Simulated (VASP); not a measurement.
# Ru (P6_3/mmc) in VASP: phonons with PBE+D3(BJ)

Aim: the phonons of Ru with PBE+D3(BJ).

Program: VASP 6.6.1. These are calculated values, not measurements. Logs are shortened: lines on timing, memory, paths and dates and some standing lists are left out, and cuts for length are marked.

## Step 1: The cell of the first run

It takes space group P6_3/mmc (No. 194, hexagonal). Conventional cell: a = 2.700 Å, b = 2.700 Å, c = 4.266 Å, α = 90.00°, β = 90.00°, γ = 120.00°. Within 3.5 Å of Ru (site symmetry -6m2) lie 12 Ru at 2.64 to 2.70 Å.

## Step 2: Phonons, PBE+D3(BJ)

Contents of INCAR:

```
SYSTEM = Ru
PREC = Accurate
ENCUT = 520
EDIFF = 1E-8
ISMEAR = -1
SIGMA = 0.15
LREAL = .FALSE.
LASPH = .TRUE.
NELM = 100
ALGO = Fast
ISIF = 2
LWAVE = .FALSE.
LCHARG = .FALSE.
GGA = PE
IVDW = 12
IBRION = 6
NFREE = 2
POTIM = 0.015
NSW = 1
```

Contents of KPOINTS:

```
regular mesh
0
G
  18 18 10
  0 0 0
```

Contents of POSCAR:

```
Ru
1.0
    2.6997502142      0.0000000000      0.0000000000
   -1.3498751071      2.3380522694      0.0000000000
    0.0000000000      0.0000000000      4.2661234732
Ru
2
Direct
    0.3333333333      0.6666666667      0.2500000000
    0.6666666667      0.3333333333      0.7500000000
```

Potentials or basis: VASP PAW PBE potentials, release 64 (Ru_pv).

The run is started by

```bash
> cat potpaw_PBE.64/Ru_pv/POTCAR > POTCAR
> mpirun -np 1 vasp_std > vasp.out
```

OUTCAR:

```text
SYSTEM = Ru
   PREC = Accurate
   ENCUT = 520
   EDIFF = 1E-8
   ISMEAR = -1
   LREAL = .FALSE.
   LASPH = .TRUE.
   NELM = 100
   ISIF = 2
   GGA = PE
   IVDW = 12
   IBRION = 6
   NFREE = 2
   POTIM = 0.015
   NSW = 1
 IVDW          = 12

 ion  position               nearest neighbor table
   1  0.333  0.667  0.250-   2 2.64   2 2.64   2 2.64   2 2.64   2 2.64   2 2.64
   2  0.667  0.333  0.750-   1 2.64   1 2.64   1 2.64   1 2.64   1 2.64   1 2.64

  LATTYP: Found a hexagonal cell.
 ALAT       =     2.6997502142
 C/A-ratio  =     1.5801919195

  Lattice vectors:

 A1 = (   2.6997502142,   0.0000000000,   0.0000000000)
 A2 = (  -1.3498751071,   2.3380522694,   0.0000000000)
 A3 = (   0.0000000000,   0.0000000000,   4.2661234732)

Analysis of symmetry for initial positions (statically):
=====================================================================
 Subroutine PRICEL returns:
 Original cell was already a primitive cell.

 Routine SETGRP: Setting up the symmetry group for a
 hexagonal supercell.

 Subroutine GETGRP returns: Found 24 space group operations
 (whereof 12 operations were pure point group operations)
 out of a pool of 24 trial point group operations.

The static configuration has the point symmetry D_3d.
 The point group associated with its full space group is D_6h.

Analysis of symmetry for dynamics (positions and initial velocities):
=====================================================================
 Subroutine PRICEL returns:
 Original cell was already a primitive cell.

 Routine SETGRP: Setting up the symmetry group for a
 hexagonal supercell.

 Subroutine GETGRP returns: Found 24 space group operations
 (whereof 12 operations were pure point group operations)
 out of a pool of 24 trial point group operations.

The dynamic configuration has the point symmetry D_3d.
 The point group associated with its full space group is D_6h.

 Subroutine INISYM returns: Found 24 space group operations
 (whereof 12 operations are pure point group operations),
 and found     1 'primitive' translations

----------------------------------------------------------------------------------------

                                     Primitive cell

  volume of cell :      26.9284

  direct lattice vectors                    reciprocal lattice vectors
     2.699750214  0.000000000  0.000000000     0.370404638  0.213853217  0.000000000
    -1.349875107  2.338052269  0.000000000     0.000000000  0.427706435  0.000000000
     0.000000000  0.000000000  4.266123473     0.000000000  0.000000000  0.234404842

  length of vectors
     2.699750214  2.699750214  4.266123473     0.427706435  0.427706435  0.234404842

  position of ions in fractional coordinates (direct lattice)
     0.333333333  0.666666667  0.250000000
     0.666666667  0.333333333  0.750000000

  ion indices of the primitive-cell ions
   primitive index   ion index
                 1           1
                 2           2

----------------------------------------------------------------------------------------

 KPOINTS: regular mesh

Automatic generation of k-mesh.
 Grid dimensions read from file:
 generate k-points for:   18   18   10

 Generating k-lattice:

  Cartesian coordinates                     Fractional coordinates (reciprocal lattice)
     0.020578035  0.011880734  0.000000000     0.055555556  0.000000000  0.000000000
     0.000000000  0.023761469  0.000000000     0.000000000  0.055555556  0.000000000
     0.000000000  0.000000000  0.023440484     0.000000000  0.000000000  0.100000000

  Length of vectors
     0.023761469  0.023761469  0.023440484

  Shift w.r.t. Gamma in fractional coordinates (k-lattice)
     0.000000000  0.000000000  0.000000000

[... 36 lines left out ...]
   dimension x,y,z NGXF=    40 NGYF=   40 NGZF=   64
   ions per type =               2
   NGX,Y,Z   is equivalent  to a cutoff of  12.32, 12.32, 12.47 a.u.
   NGXF,Y,Z  is equivalent  to a cutoff of  24.63, 24.63, 24.94 a.u.
 SYSTEM =  Ru
   PREC   = accura    normal or accurate (medium, high low for compatibility)
   ISTART =      0    job   : 0-new  1-cont  2-samecut
   ICHARG =      2    charge: 1-file 2-atom 10-const
   ISPIN  =      1    spin polarized calculation?
   LNONCOLLINEAR =      F non collinear calculations
   LSORBIT =      F    spin-orbit coupling
   LASPH  =      T    aspherical Exc in radial PAW
   ENCUT  =  520.0 eV  38.22 Ry    6.18 a.u.   5.02  5.02  7.93*2*pi/ulx,y,z
   NELM   =    100;   NELMIN=  2; NELMDL= -5     # of ELM steps
   EDIFF  = 0.1E-07   stopping-criterion for ELM
   LREAL  =      F    real-space projection
   EDIFFG = 0.1E-06   stopping-criterion for IOM
   NSW    =     61    number of steps for IOM
   IBRION =      6    ionic relax: 0-MD 1-quasi-New 2-CG
   NFREE  =      2    steps in history (QN), initial steepest desc. (CG)
   ISIF   =      2    stress and relaxation
   ISYM   =      2    0-nonsym 1-usesym 2-fastsym
   POTIM  = 0.0150    time-step for ionic-motion
   TEBEG  =    0.0;   TEEND  =   0.0 temperature during run
   PSTRESS=    0.0 pullay stress
   NELECT =      28.0000    total number of electrons
   NUPDOWN=      -1.0000    fix difference up-down
   EMIN   =  10.00;   EMAX   =-10.00  energy-range for DOS
   EFERMI =   0.00;   METHOD = LEGACY
   ISMEAR =    -1;   SIGMA  =   0.15  broadening in eV -4-tet -1-fermi 0-gaus
   EFERMI_NEDOS =   21; number of points for ismear=-14 and -15
   IALGO  =     68    algorithm
   IMIX   =      4    mixing-type and parameters
     AMIX     =   0.40;   BMIX     =  1.00
     AMIX_MAG =   1.60;   BMIX_MAG =  1.00
  volume/ion in A,a.u.               =      13.46        90.86
  Fermi-wavevector in a.u.,A,eV,Ry     =   1.658532  3.134170 37.425917  2.750727
  Thomas-Fermi vector in A             =   2.746096
   LORBIT       =      0    0 simple, 1 ext, 2 COOP (PROOUT), +10 PAW based schemes
   GGA     = PE    functional components
   LHFCALC =     F    Hartree Fock is set to
   AEXX    =    0.0000 exact exchange contribution
   IVDW    =    12    specifies the selected vdW correction
   LEPSILON=     F    determine dielectric tensor
   LRPA    =     F    only Hartree local field effects (RPA)
 finite differences with symmetry
 non-spin polarized calculation
 RMM-DIIS sequential band-by-band and
  energy-cutoff  :      520.00
  volume of cell :       26.93
 maximum number of plane-waves:       744
 NGX is ok and might be reduce to    20

--------------------------------------- Ionic step        1  -------------------------------------------

 number of electron      28.0000003 magnetization

 Free energy of the ion-electron system (eV)
  ---------------------------------------------------
  ext. energy  EPLUGINS =         0.00000000
  ---------------------------------------------------
  free energy    TOTEN  =       -18.51573433 eV

  energy without entropy =      -18.39231836  energy(sigma->0) =      -18.45402635

------------------------ aborting loop because EDIFF is reached ----------------------------------------

 Edisp (eV)   -1.25906

 E8    (eV) :    -0.5745
[... 151 lines left out ...]
--------------------------------------- Ionic step        5  -------------------------------------------

 number of electron      28.0000004 magnetization

 Free energy of the ion-electron system (eV)
  ---------------------------------------------------
  ext. energy  EPLUGINS =         0.00000000
  ---------------------------------------------------
  free energy    TOTEN  =       -18.51426321 eV

  energy without entropy =      -18.39074188  energy(sigma->0) =      -18.45250254

 E-fermi :  13.0081     XC(G=0): -14.1708

 val. band max:       13.0063365669   @ k =   0.0556   0.0000   0.1000
 cond. band min:      13.0085613983   @ k =   0.2222   0.1111   0.1000
 fundamental gap:      0.0022248314
 Fermi energy:        13.0080501928

 k-point     1 :       0.0000    0.0000    0.0000
  band No.  band energies     occupation
      1     -30.6864      2.00000
      2     -29.7258      2.00000
      3     -29.7258      2.00000
      4     -29.5496      2.00000
      5     -29.5496      2.00000
      6     -29.5067      2.00000
[... 481 lines left out ...]
      5     -29.8059      2.00000
      6     -29.7261      2.00000
[... 10 lines left out ...]
     17      16.7883      0.00000
     18      20.4669      0.00000

 [... further k-points ...]

------------------------ aborting loop because EDIFF is reached ----------------------------------------

 Edisp (eV)   -1.25906

 E8    (eV) :    -0.5745
[... 25 lines left out ...]
  FREE ENERGIE OF THE ION-ELECTRON SYSTEM (eV)
  ---------------------------------------------------
  free  energy   TOTEN  =       -19.7733198914 eV

  energy  without entropy=      -19.6497985641  energy(sigma->0) =      -19.71155923

 INTERNAL STRAIN TENSORS FROM DISPLACED ATOMS
 ============================================

 INTERNAL STRAIN TENSOR FOR ION    1 for displacements in x,y,z  (eV/Angst):
          X           Y           Z          XY          YZ          ZX
  --------------------------------------------------------------------------------
  x     0.00000     0.00000     0.00000    -2.91201     0.00000     0.00000
  y    -2.91201     2.91201     0.00000     0.00000     0.00000     0.00000
  z    -0.00000    -0.00000     0.00000     0.00000     0.00000    -0.00000

 INTERNAL STRAIN TENSOR FOR ION    2 for displacements in x,y,z  (eV/Angst):
          X           Y           Z          XY          YZ          ZX
  --------------------------------------------------------------------------------
  x     0.00000     0.00000     0.00000     2.91201     0.00000     0.00000
  y     2.91201    -2.91201     0.00000     0.00000     0.00000     0.00000
  z     0.00000     0.00000     0.00000     0.00000     0.00000     0.00000

 Eigenvectors and eigenvalues of the dynamical matrix
 ----------------------------------------------------

   1 f  =    7.961329 THz    50.022504 2PiTHz  265.561341 cm-1    32.925395 meV
             X         Y         Z           dx          dy          dz
     -0.000000  1.558702  1.066531     0.000000    0.000000    0.707107
      1.349875  0.779351  3.199593     0.000000   -0.000000   -0.707107
[... 11 lines left out ...]
   4 f  =    0.000000 THz     0.000001 2PiTHz    0.000003 cm-1     0.000000 meV
             X         Y         Z           dx          dy          dz
     -0.000000  1.558702  1.066531     0.696793    0.119908   -0.010080
      1.349875  0.779351  3.199593     0.696793    0.119908   -0.010080

   5 f/i=    0.000000 THz     0.000000 2PiTHz    0.000002 cm-1     0.000000 meV
             X         Y         Z           dx          dy          dz
     -0.000000  1.558702  1.066531     0.119943   -0.687355    0.114705
      1.349875  0.779351  3.199593     0.119943   -0.687355    0.114705

   6 f/i=    0.000000 THz     0.000001 2PiTHz    0.000004 cm-1     0.000000 meV
             X         Y         Z           dx          dy          dz
     -0.000000  1.558702  1.066531    -0.009652    0.114742    0.697668
      1.349875  0.779351  3.199593    -0.009652    0.114742    0.697668

 ELASTIC MODULI CONTR FROM IONIC RELAXATION (kBar)
 Direction    XX          YY          ZZ          XY          YZ          ZX
 --------------------------------------------------------------------------------
 XX         -69.7297     69.7297      0.0000     -0.0000      0.0000     -0.0000
 YY          69.7297    -69.7297      0.0000      0.0000      0.0000     -0.0000
 ZZ           0.0000      0.0000      0.0000      0.0000      0.0000      0.0000
 XY          -0.0000     -0.0000      0.0000    -69.7297      0.0000     -0.0000
 YZ           0.0000      0.0000      0.0000      0.0000      0.0000      0.0000
 ZX          -0.0000     -0.0000      0.0000     -0.0000      0.0000     -0.0000
 --------------------------------------------------------------------------------
```

Run time: 9.9 min. Hardware: 1 thread of Intel Xeon Platinum 8375C at 2.90GHz (Ice Lake), shared host; peak memory 0.7 GiB.

What came out:

| Property | Result |
| --- | --- |
| Highest phonon frequency at Γ | 266 cm⁻¹ |
| Dispersion energy per atom | -0.630 eV |

Phonon frequencies in cm⁻¹ (negative: imaginary):
```
              q point        frequencies
(0.000, 0.000, 0.000)  0 0 0 197 197 266
```

In VASP's log, the TOTEN of an electronic step leaves out the dispersion correction, which the final TOTEN includes.

A closer look at the VASP input:

There is a warning in the output of the VASP run above:

```
Your highest band is occupied at some k-points! Unless you are
performing a calculation for an insulator or semiconductor, without
unoccupied bands, you have included TOO FEW BANDS!! Please increase
the parameter NBANDS in file INCAR to ensure that the highest band
is unoccupied at all k-points. It is always recommended to include
a few unoccupied bands to accelerate the convergence of
molecular-dynamics runs (even for insulators or semiconductors),
since the presence of unoccupied bands improves wavefunction
prediction and helps to suppress 'band-crossings'.
```

With 18 bands the highest one wasn't always empty. A run without an empty band can't tell whether further states should be occupied, and if they should, its results are off.

So the calculation was run again with this line in the INCAR, all else as before:

```
NBANDS = 26
```

The warning no longer appears.

|  | first run | second run |
| --- | --- | --- |
| highest mode of the calculated cell (cm⁻¹) | 266 | 266 |

Here the values hardly move, which could only be known by checking.

Both runs used VASP 6.6.1, the later one in a build with local bug fixes. The second took 7.8 min on one core of an Intel Xeon Platinum 8259CL, on a shared host.
